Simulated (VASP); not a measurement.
# Se (Cmcm) in VASP: notebook

Se is run at these levels: PBE; tasks: relaxation of cell and atoms, single point.

Program: VASP 6.6.1. These are calculated values, not measurements. Logs are shortened: lines on timing, memory, paths and dates and some standing lists are left out, and cuts for length are marked.

## Step 1: The cell of the first run

The typed cell holds 6 atoms: a = 6.123 Å, b = 6.123 Å, c = 5.532 Å, α = 90.00°, β = 90.00°, γ = 53.84°.

## Step 2: Relaxation of cell and atoms, PBE

INCAR reads:

```
PREC = Accurate ; ENCUT = 600
EDIFF = 1E-6 ; ISMEAR = 0
SIGMA = 0.1 ; LREAL = False
LASPH = True ; NELM = 100
ALGO = Normal ; ISIF = 3
LWAVE = False ; LCHARG = False
GGA = PE ; IBRION = 2
NSW = 100 ; EDIFFG = -0.01
```

KPOINTS reads:

```
Automatic mesh
0
Gamma
  8 8 8
```

POSCAR reads:

```
Se
1.0
    5.4592760594     -2.7720305215      0.0000000000
    5.4592760594      2.7720305215      0.0000000000
    0.0000000000      0.0000000000      5.5317918422
Se
6
Direct
    0.0000849967      0.9999150033      0.7500000000
    0.9999150033      0.0000849967      0.2500000000
    0.7590414824      0.7591213528      0.2500000000
    0.2409585176      0.2408786472      0.7500000000
    0.7591213528      0.7590414824      0.7500000000
    0.2408786472      0.2409585176      0.2500000000
```

Potentials or basis: VASP PAW PBE potentials, release 64 (Se).

On the command line:

```bash
$ cat potpaw_PBE.64/Se/POTCAR > POTCAR
$ mpirun -np 1 vasp_std > vasp.out
```

OUTCAR:

```text
PREC = Accurate
   ENCUT = 600
   EDIFF = 1E-6
   ISMEAR = 0
   LREAL = False
   LASPH = True
   NELM = 100
   ISIF = 3
   GGA = PE
   IBRION = 2
   NSW = 100
   EDIFFG = -0.01

 ion  position               nearest neighbor table
   1  0.000  1.000  0.750-   4 2.63   5 2.63   2 2.77   2 2.77
   2  1.000  0.000  0.250-   3 2.63   6 2.63   1 2.77   1 2.77
   3  0.759  0.759  0.250-   2 2.63   5 2.77   5 2.77   6 2.78   6 2.78
   4  0.241  0.241  0.750-   1 2.63   6 2.77   6 2.77   5 2.78   5 2.78
   5  0.759  0.759  0.750-   1 2.63   3 2.77   3 2.77   4 2.78   4 2.78
   6  0.241  0.241  0.250-   2 2.63   4 2.77   4 2.77   3 2.78   3 2.78

  LATTYP: Found a base centered orthorhombic cell.
 ALAT       =     5.5440610430
 B/A-ratio  =     1.9694141234
 C/A-ratio  =     0.9977869651

  Lattice vectors:

 A1 = (  -5.4592760594,  -2.7720305215,   0.0000000000)
 A2 = (   5.4592760594,  -2.7720305215,   0.0000000000)
 A3 = (   0.0000000000,   0.0000000000,   5.5317918422)

Analysis of symmetry for initial positions (statically):
=====================================================================
 Subroutine PRICEL returns:
 Original cell was already a primitive cell.

 Routine SETGRP: Setting up the symmetry group for a
 base centered orthorhombic supercell.

 Subroutine GETGRP returns: Found  8 space group operations
 (whereof  4 operations were pure point group operations)
 out of a pool of  8 trial point group operations.

The static configuration has the point symmetry C_2h.
 The point group associated with its full space group is D_2h.

Analysis of symmetry for dynamics (positions and initial velocities):
=====================================================================
 Subroutine PRICEL returns:
 Original cell was already a primitive cell.

 Routine SETGRP: Setting up the symmetry group for a
 base centered orthorhombic supercell.

 Subroutine GETGRP returns: Found  8 space group operations
 (whereof  4 operations were pure point group operations)
 out of a pool of  8 trial point group operations.

The dynamic configuration has the point symmetry C_2h.
 The point group associated with its full space group is D_2h.

 Subroutine INISYM returns: Found  8 space group operations
 (whereof  4 operations are pure point group operations),
 and found     1 'primitive' translations

----------------------------------------------------------------------------------------

                                     Primitive cell

  volume of cell :     167.4283

  direct lattice vectors                    reciprocal lattice vectors
     5.459276059 -2.772030522  0.000000000     0.091587235 -0.180373194  0.000000000
     5.459276059  2.772030522  0.000000000     0.091587235  0.180373194  0.000000000
     0.000000000  0.000000000  5.531791842     0.000000000  0.000000000  0.180773252

  length of vectors
     6.122732095  6.122732095  5.531791842     0.202293625  0.202293625  0.180773252

  position of ions in fractional coordinates (direct lattice)
     0.000084997  0.999915003  0.750000000
     0.999915003  0.000084997  0.250000000
     0.759041482  0.759121353  0.250000000
     0.240958518  0.240878647  0.750000000
     0.759121353  0.759041482  0.750000000
     0.240878647  0.240958518  0.250000000

  ion indices of the primitive-cell ions
   primitive index   ion index
                 1           1
                 2           2
                 3           3
                 4           4
                 5           5
                 6           6

----------------------------------------------------------------------------------------

 KPOINTS: Automatic mesh

Automatic generation of k-mesh.
 Grid dimensions read from file:
 generate k-points for:    8    8    8

 Generating k-lattice:

  Cartesian coordinates                     Fractional coordinates (reciprocal lattice)
     0.011448404 -0.022546649  0.000000000     0.125000000  0.000000000  0.000000000
     0.011448404  0.022546649  0.000000000     0.000000000  0.125000000  0.000000000
     0.000000000  0.000000000  0.022596656     0.000000000  0.000000000  0.125000000

  Length of vectors
     0.025286703  0.025286703  0.022596656

  Shift w.r.t. Gamma in fractional coordinates (k-lattice)
     0.000000000  0.000000000  0.000000000

 Subroutine IBZKPT returns following result:
 ===========================================

 Found    105 irreducible k-points:

 Following reciprocal coordinates:
            Coordinates               Weight
  0.000000  0.000000  0.000000      1.000000
  0.125000  0.000000  0.000000      4.000000
  0.250000  0.000000  0.000000      4.000000
  0.375000 -0.000000  0.000000      4.000000
  0.500000  0.000000  0.000000      2.000000
  0.125000  0.125000  0.000000      2.000000
[... 16 lines left out ...]
  0.125000  0.000000  0.125000      8.000000
  0.250000  0.000000  0.125000      8.000000
 [... further k-points ...]
   k-points           NKPTS =    105   k-points in BZ     NKDIM =    105   number of bands    NBANDS=     22
   number of dos      NEDOS =    301   number of ions     NIONS =      6
   total plane-waves  NPLWV = 120000
   dimension x,y,z NGX =    50 NGY =   50 NGZ =   48
   dimension x,y,z NGXF=   100 NGYF=  100 NGZF=   96
   ions per type =               6
   NGX,Y,Z   is equivalent  to a cutoff of  13.58, 13.58, 14.43 a.u.
   NGXF,Y,Z  is equivalent  to a cutoff of  27.15, 27.15, 28.85 a.u.
 SYSTEM =  unknown system
   PREC   = accura    normal or accurate (medium, high low for compatibility)
   ISTART =      0    job   : 0-new  1-cont  2-samecut
   ICHARG =      2    charge: 1-file 2-atom 10-const
   ISPIN  =      1    spin polarized calculation?
   LNONCOLLINEAR =      F non collinear calculations
   LSORBIT =      F    spin-orbit coupling
   LASPH  =      T    aspherical Exc in radial PAW
   ENCUT  =  600.0 eV  44.10 Ry    6.64 a.u.  12.23 12.23 11.05*2*pi/ulx,y,z
   NELM   =    100;   NELMIN=  2; NELMDL= -5     # of ELM steps
   EDIFF  = 0.1E-05   stopping-criterion for ELM
   LREAL  =      F    real-space projection
   EDIFFG = -.1E-01   stopping-criterion for IOM
   NSW    =    100    number of steps for IOM
   IBRION =      2    ionic relax: 0-MD 1-quasi-New 2-CG
   NFREE  =      1    steps in history (QN), initial steepest desc. (CG)
   ISIF   =      3    stress and relaxation
   ISYM   =      2    0-nonsym 1-usesym 2-fastsym
   POTIM  = 0.5000    time-step for ionic-motion
   TEBEG  =    0.0;   TEEND  =   0.0 temperature during run
   PSTRESS=    0.0 pullay stress
   NELECT =      36.0000    total number of electrons
   NUPDOWN=      -1.0000    fix difference up-down
   EMIN   =  10.00;   EMAX   =-10.00  energy-range for DOS
   EFERMI =   0.00;   METHOD = LEGACY
   ISMEAR =     0;   SIGMA  =   0.10  broadening in eV -4-tet -1-fermi 0-gaus
   EFERMI_NEDOS =   21; number of points for ismear=-14 and -15
   IALGO  =     38    algorithm
   IMIX   =      4    mixing-type and parameters
     AMIX     =   0.40;   BMIX     =  1.00
     AMIX_MAG =   1.60;   BMIX_MAG =  1.00
  volume/ion in A,a.u.               =      27.90       188.31
  Fermi-wavevector in a.u.,A,eV,Ry     =   0.980767  1.853382 13.087509  0.961905
  Thomas-Fermi vector in A             =   2.111723
   LORBIT       =      0    0 simple, 1 ext, 2 COOP (PROOUT), +10 PAW based schemes
   GGA     = PE    functional components
   LHFCALC =     F    Hartree Fock is set to
   AEXX    =    0.0000 exact exchange contribution
   IVDW    =     0    specifies the selected vdW correction
   LEPSILON=     F    determine dielectric tensor
   LRPA    =     F    only Hartree local field effects (RPA)
 conjugate gradient relaxation of ions
 non-spin polarized calculation
 Gauss-broadening in eV      SIGMA  =   0.10
  energy-cutoff  :      600.00
  volume of cell :      167.43
 maximum number of plane-waves:      5620
 NGX is ok and might be reduce to    50
   NGX = 25   NGY = 25   NGZ = 23

 number of electron      36.0000005 magnetization

 Free energy of the ion-electron system (eV)
  ---------------------------------------------------
  ext. energy  EPLUGINS =         0.00000000
  ---------------------------------------------------
  free energy    TOTEN  =       -20.06185836 eV

  energy without entropy =      -20.04731901  energy(sigma->0) =      -20.05458868

 E-fermi :   2.4757     XC(G=0):  -8.6264

 val. band max:        2.4709133699   @ k =   0.5000   0.3750   0.1250
 cond. band min:       2.4803542247   @ k =   0.5000   0.5000   0.1250
 fundamental gap:      0.0094408548
 Fermi energy:         2.4757444180

 k-point     1 :       0.0000    0.0000    0.0000
  band No.  band energies     occupation
      1     -13.1525      2.00000
      2     -10.8417      2.00000
      3     -10.5785      2.00000
      4     -10.5286      2.00000
      5      -8.2239      2.00000
      6      -8.1940      2.00000
[... 14 lines left out ...]
     21       5.7224      0.00000
     22       6.6289      0.00000

 k-point     2 :       0.1250    0.0000    0.0000
  band No.  band energies     occupation
      1     -13.0957      2.00000
      2     -10.8242      2.00000
      3     -10.7854      2.00000
      4     -10.4145      2.00000
      5      -8.4922      2.00000
      6      -8.0586      2.00000
[... 14 lines left out ...]
     21       5.7102      0.00000
     22       6.1558      0.00000

 k-point     3 :       0.2500    0.0000    0.0000
  band No.  band energies     occupation
      1     -12.9318      2.00000
      2     -11.2065      2.00000
      3     -10.6229      2.00000
      4     -10.3662      2.00000
      5      -8.8851      2.00000
      6      -8.0019      2.00000
[... 14 lines left out ...]
     21       5.0028      0.00000
     22       5.7306      0.00000

 k-point     4 :       0.3750   -0.0000    0.0000
  band No.  band energies     occupation
      1     -12.6919      2.00000
      2     -11.6136      2.00000
      3     -10.3853      2.00000
      4     -10.3565      2.00000
      5      -9.2969      2.00000
      6      -7.9880      2.00000
[... 14 lines left out ...]
     21       5.1709      0.00000
     22       5.8109      0.00000

 k-point     5 :       0.5000    0.0000    0.0000
  band No.  band energies     occupation
      1     -12.5270      2.00000
      2     -11.8407      2.00000
      3     -10.3563      2.00000
      4     -10.2229      2.00000
      5      -9.5237      2.00000
      6      -7.9867      2.00000
[... 14 lines left out ...]
     21       5.2965      0.00000
     22       5.8321      0.00000

 k-point     6 :       0.1250    0.1250    0.0000
  band No.  band energies     occupation
      1     -13.1099      2.00000
      2     -10.9868      2.00000
      3     -10.7990      2.00000
      4     -10.1664      2.00000
      5      -8.6590      2.00000
      6      -7.8000      2.00000
[... 14 lines left out ...]
     21       5.6998      0.00000
     22       6.3477      0.00000

 k-point     7 :       0.2500    0.1250    0.0000
  band No.  band energies     occupation
      1     -13.0118      2.00000
      2     -11.2457      2.00000
      3     -10.7013      2.00000
      4     -10.0844      2.00000
      5      -8.9257      2.00000
      6      -7.7087      2.00000
[... 324 lines left out ...]
      6      -7.5494      2.00000
[... 14 lines left out ...]
     21       5.3133      0.00000
     22       5.6032      0.00000

 k-point    21 :       0.5000    0.5000    0.0000
  band No.  band energies     occupation
      1     -12.7110      2.00000
      2     -11.9604      2.00000
      3     -10.3968      2.00000
      4      -9.6565      2.00000
      5      -9.6164      2.00000
      6      -7.2015      2.00000
[... 14 lines left out ...]
     21       5.7079      0.00000
     22       5.9488      0.00000

 k-point    22 :       0.0000    0.0000    0.1250
  band No.  band energies     occupation
      1     -13.0923      2.00000
      2     -10.9839      2.00000
      3     -10.5179      2.00000
      4     -10.4683      2.00000
      5      -8.3721      2.00000
      6      -8.3401      2.00000
[... 14 lines left out ...]
     21       5.6276      0.00000
     22       6.0667      0.00000

 k-point    23 :       0.1250    0.0000    0.1250
  band No.  band energies     occupation
      1     -13.0355      2.00000
      2     -10.9275      2.00000
      3     -10.7639      2.00000
      4     -10.3539      2.00000
      5      -8.6378      2.00000
      6      -8.2071      2.00000
[... 14 lines left out ...]
     21       5.6108      0.00000
     22       5.8929      0.00000

 k-point    24 :       0.2500    0.0000    0.1250
  band No.  band energies     occupation
      1     -12.8716      2.00000
      2     -11.1463      2.00000
      3     -10.7649      2.00000
      4     -10.3055      2.00000
      5      -9.0293      2.00000
      6      -8.1513      2.00000
[... 14 lines left out ...]
     21       4.9098      0.00000
     22       5.6256      0.00000

 [... further k-points ...]
[... 5 lines left out ...]
  --------------------------------------------------------------------------------------
  -------------------------------------------------------------------------------------
  Total        0.0393032      0.0353151      0.0471027      0.0000000     -0.0000000      0.0000000
  in kB        0.3761051      0.3379422      0.4507419      0.0000000     -0.0000000      0.0000000
  external PRESSURE =       0.3882631 kB  Pullay stress =       0.0000000 kB

 VOLUME and BASIS-vectors are now :
 -----------------------------------------------------------------------------
  energy-cutoff  :      600.00
  volume of cell :      167.43
      direct lattice vectors                 reciprocal lattice vectors
     5.459276059 -2.772030522  0.000000000     0.091587235 -0.180373194  0.000000000
     5.459276059  2.772030522  0.000000000     0.091587235  0.180373194  0.000000000
     0.000000000  0.000000000  5.531791842     0.000000000  0.000000000  0.180773252

 POSITION                                       TOTAL-FORCE (eV/Angst)
 -----------------------------------------------------------------------------------
      5.45928      2.77156      4.14884         0.000000      0.000307      0.000000
      5.45928     -2.77156      1.38295         0.000000     -0.000307     -0.000000
      8.28807      0.00022      1.38295        -0.004236     -0.000249     -0.000000
      2.63048     -0.00022      4.14884         0.004236      0.000249      0.000000
      8.28807     -0.00022      4.14884        -0.004236      0.000249     -0.000000
      2.63048      0.00022      1.38295         0.004236     -0.000249      0.000000
 -----------------------------------------------------------------------------------
    total drift:                                0.000000     -0.000000      0.000000

  FREE ENERGIE OF THE ION-ELECTRON SYSTEM (eV)
  ---------------------------------------------------
  free  energy   TOTEN  =       -20.0618583616 eV

  energy  without entropy=      -20.0473190067  energy(sigma->0) =      -20.05458868

 reached required accuracy - stopping structural energy minimisation
```

Run time: 8.1 min. Hardware: 1 thread of Intel Xeon Platinum 8259CL at 2.50GHz (Skylake/Cascade Lake), shared host; peak memory 0.56 GiB.

What came out:

| Property | Result |
| --- | --- |
| Free energy | -20.0619 eV |
| Pressure after relaxing | 0.0 GPa |
| Largest force after relaxing | 0.004 eV/Å |

Forces in eV/Å, atoms in the order of the input:
```
Se   0.000  0.000  0.000
Se   0.000  0.000  0.000
Se  -0.004  0.000  0.000
Se   0.004  0.000  0.000
Se  -0.004  0.000  0.000
Se   0.004  0.000  0.000
```

Final structure:
```xyz
6
Lattice="5.4593 -2.7720 0.0000 5.4593 2.7720 0.0000 0.0000 0.0000 5.5318" Properties=species:S:1:pos:R:3 pbc="T T T"
Se    5.4593    2.7716    4.1488
Se    5.4593   -2.7716    1.3829
Se    8.2881    0.0002    1.3829
Se    2.6305   -0.0002    4.1488
Se    8.2881   -0.0002    4.1488
Se    2.6305    0.0002    1.3829
```

Levels at points of the mesh, in eV from the Fermi level:
```tsv
k point	band 14	band 15	band 16	band 17	band 18	band 19	band 20	band 21	band 22
(0.00, 0.00, 0.00)	-2.56	-1.62	-0.41	0.33	1.45	2.34	2.62	3.25	4.15
(0.50, 0.00, 0.00)	-2.07	-1.73	-0.98	-0.94	-0.09	0.29	1.51	2.82	3.36
(0.50, 0.50, 0.00)	-2.85	-1.89	-1.07	0.12	1.49	2.15	2.66	3.23	3.47
(0.00, 0.00, 0.50)	-1.69	-0.94	-0.94	-0.68	-0.68	-0.57	-0.57	2.23	2.23
(0.50, 0.00, 0.50)	-2.14	-1.75	-1.75	-1.22	-1.22	-0.88	-0.88	-0.53	-0.53
(0.50, 0.50, 0.50)	-2.36	-1.82	-1.82	-1.06	-1.06	-0.02	-0.02	2.32	2.32
```

Caveat: the relaxation stopped at its first step, so nothing moved; the bands computed are all filled at some k points, so no gap is given.

## Step 3: Single point, PBE

INCAR reads:

```
PREC = Accurate ; ENCUT = 520
EDIFF = 1E-6 ; ISMEAR = 0
SIGMA = 0.1 ; LREAL = False
LASPH = True ; NELM = 100
ALGO = Normal ; ISIF = 2
LWAVE = False ; LCHARG = True
GGA = PE ; LELF = True
LVHAR = True ; NBANDS = 27
```

KPOINTS reads:

```
regular mesh
0
Gamma
  8 8 8
```

POSCAR is that of step 2.

Potentials or basis: VASP PAW PBE potentials, release 64 (Se).

On the command line:

```bash
$ cat potpaw_PBE.64/Se/POTCAR > POTCAR
$ mpirun -np 1 vasp_std > vasp.out
```

Wall time 4.7 min (1 thread of Intel Xeon Platinum 8375C at 2.90GHz (Ice Lake), shared host); peak memory 0.52 GiB.

It converged, with:

* Free energy: -20.0617 eV
* Pressure: 0.0 GPa
* Largest force: 0.004 eV/Å
* Band gap on the k mesh: zero (band 18 reaches 4.03 eV, above the bottom of band 19 at 1.59 eV)

Forces on the atoms (eV/Å):
```
Se   0.000  0.000  0.000
Se   0.000  0.000  0.000
Se  -0.004  0.000  0.000
Se   0.004  0.000  0.000
Se  -0.004  0.000  0.000
Se   0.004  0.000  0.000
```

Levels at points of the mesh, in eV from the Fermi level:
```csv
k point,band 15,band 16,band 17,band 18,band 19,band 20,band 21,band 22
"(0.00, 0.00, 0.00)",-1.62,-0.41,0.33,1.45,2.34,2.62,3.25,4.12
"(0.50, 0.00, 0.00)",-1.73,-0.98,-0.94,-0.09,0.29,1.51,2.82,3.31
"(0.50, 0.50, 0.00)",-1.89,-1.07,0.12,1.49,2.15,2.66,3.23,3.47
"(0.00, 0.00, 0.50)",-0.94,-0.94,-0.68,-0.68,-0.57,-0.57,2.23,2.23
"(0.50, 0.00, 0.50)",-1.75,-1.75,-1.22,-1.22,-0.88,-0.88,-0.53,-0.53
"(0.50, 0.50, 0.50)",-1.82,-1.82,-1.06,-1.06,-0.02,-0.02,2.32,2.32
```

## Step 4: Single point, PBE

INCAR reads:

```
SYSTEM = Se
  PREC = Accurate
  ENCUT = 520
  EDIFF = 1E-6
  ISMEAR = 0
  SIGMA = 0.1
  LREAL = .FALSE.
  LASPH = .TRUE.
  NELM = 100
  ALGO = Normal
  ISIF = 2
  LWAVE = .FALSE.
  LCHARG = .TRUE.
  GGA = PE
  LELF = .TRUE.
  LVHAR = .TRUE.
  NBANDS = 27
```

KPOINTS reads:

```
Automatic mesh
0
G
  8 8 8
  0 0 0
```

POSCAR is that of step 3.

On the command line:

```bash
$ cat potpaw_PBE.64/Se/POTCAR > POTCAR
$ mpirun -np 1 vasp_std > vasp.out
```

Wall time 10 min (1 thread of AMD EPYC 7R43 (Zen 3), shared host); peak memory 0.48 GiB.

Results (log left out):

```yaml
Free_energy: -20.0617 eV
Pressure: 0.0 GPa
Largest_force: 0.004 eV/Å
Band_gap_on_the_k_mesh: zero (band 18 reaches 4.03 eV, above the bottom of band 19 at 1.59 eV)
```

Forces on the atoms (eV/Å):
```
Se   0.000  0.000  0.000
Se   0.000  0.000  0.000
Se  -0.004  0.000  0.000
Se   0.004  0.000  0.000
Se  -0.004  0.000  0.000
Se   0.004  0.000  0.000
```

Levels at points of the mesh, in eV from the Fermi level:
```csv
k point,band 15,band 16,band 17,band 18,band 19,band 20,band 21,band 22
"(0.00, 0.00, 0.00)",-1.62,-0.41,0.33,1.45,2.34,2.62,3.25,4.12
"(0.50, 0.00, 0.00)",-1.73,-0.98,-0.94,-0.09,0.29,1.51,2.82,3.31
"(0.50, 0.50, 0.00)",-1.89,-1.07,0.12,1.49,2.15,2.66,3.23,3.47
"(0.00, 0.00, 0.50)",-0.94,-0.94,-0.68,-0.68,-0.57,-0.57,2.23,2.23
"(0.50, 0.00, 0.50)",-1.75,-1.75,-1.22,-1.22,-0.88,-0.88,-0.53,-0.53
"(0.50, 0.50, 0.50)",-1.82,-1.82,-1.06,-1.06,-0.02,-0.02,2.32,2.32
```

A second look at the settings:

There is a warning in the output of one of the VASP runs behind these results (Se, PBE, 8×8×8 mesh):

```
Your highest band is occupied at some k-points! Unless you are
performing a calculation for an insulator or semiconductor, without
unoccupied bands, you have included TOO FEW BANDS!! Please increase
the parameter NBANDS in file INCAR to ensure that the highest band
is unoccupied at all k-points. It is always recommended to include
a few unoccupied bands to accelerate the convergence of
molecular-dynamics runs (even for insulators or semiconductors),
since the presence of unoccupied bands improves wavefunction
prediction and helps to suppress 'band-crossings'.
```

With 22 bands the highest one wasn't always empty. A run without an empty band can't tell whether further states should be occupied, and if they should, its results are off.

The run was repeated with this line in the INCAR, all else as before:

```
NBANDS = 31
```

The warning no longer appears.

|  | first run | second run |
| --- | --- | --- |
| energy per atom, σ → 0 (eV) | -3.3424 | -3.3424 |
| relaxed volume per atom (Å³) | 27.90 | 27.90 |
| relaxed length of the first cell vector (Å) | 6.123 | 6.123 |
| relaxed length of the third cell vector (Å) | 5.532 | 5.532 |

Here the values hardly move, which could only be known by checking.

Both runs used VASP 6.6.1, the later one in a build with local bug fixes. The second took 5.3 min on one core of an Intel Xeon 6975P-C, on a shared host.
